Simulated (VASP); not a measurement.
The system is MgO.

```
Mg O
1.0
     3.48402    0.00000    0.00000
    -1.74201    3.01725    0.00000
     0.00000    0.00000    4.18532
Mg O
2 2
Cartesian
  0.0000 2.0115 1.0463
  1.7420 1.0057 3.1390
  1.7420 1.0057 1.0463
  0.0000 2.0115 3.1390
```

Base run:

- Program: VASP 6.6.1
- Functional: LDA
- Potentials or basis: VASP PAW LDA potentials, release 64 (Mg, O)
- Cutoff: 520 eV
- k mesh: 12 × 12 × 6
- Occupations: gaussian, width 0.01 eV
- Spin: no spin polarisation

Its results: band gap on the k mesh 3.33 eV, direct; pressure -5.8 GPa.

Problem. The run is repeated on the same cell with these changes: potentials or basis from VASP PAW LDA potentials, release 64 (Mg, O) to VASP PAW LDA potentials, release 64 (Mg_sv, O); cutoff from 520 eV to 600 eV; further incar settings from ALGO = Normal; EDIFF = 1e-06; NBANDS = 16 to ALGO = Normal; EDIFF = 1e-06; NBANDS = 24; valence electrons from 16 to 32. What comes out?

Solution. Band gap on the k mesh 3.34 eV, direct; pressure -3.8 GPa.

Caveats: the cutoff is under 1.25 times the usual one of these potentials, so pressure, stress and relaxed cells hold a basis-set (Pulay) error (some runs).

A k mesh can miss the band edges.

Follow-up:

There is a fault in the input of one of the VASP runs behind these results (MgO, LDA, 12×12×6 mesh, Mg_sv). ENCUT = 600 eV leaves little margin over the default cutoff (ENMAX) of the Mg_sv potential. An incomplete basis shows most in the stress, where it acts as a false pressure (Pulay stress), and so also in a relaxed cell. The usual choice for stresses is about 1.3 times the largest ENMAX.

So the calculation was run again with this line in the INCAR, all else as before:

```
ENCUT = 650
```

|  | first run | second run |
| --- | --- | --- |
| pressure (GPa) | -3.79 | -4.10 |
| gap on the k mesh (eV) | 3.34 | 3.34 |

With the change the pressure falls by 0.31 GPa. As far as this setting goes, the second run's values are the better ones. The other settings and the input cell are as before, and weren't tested.

Both runs used VASP 6.6.1, the later one in a build with local bug fixes that don't change this comparison. The second took 27 s on one core of an Intel Xeon 6975P-C, on a shared host.

The runs were started with `mpirun -np 1 vasp_std > vasp.out`.
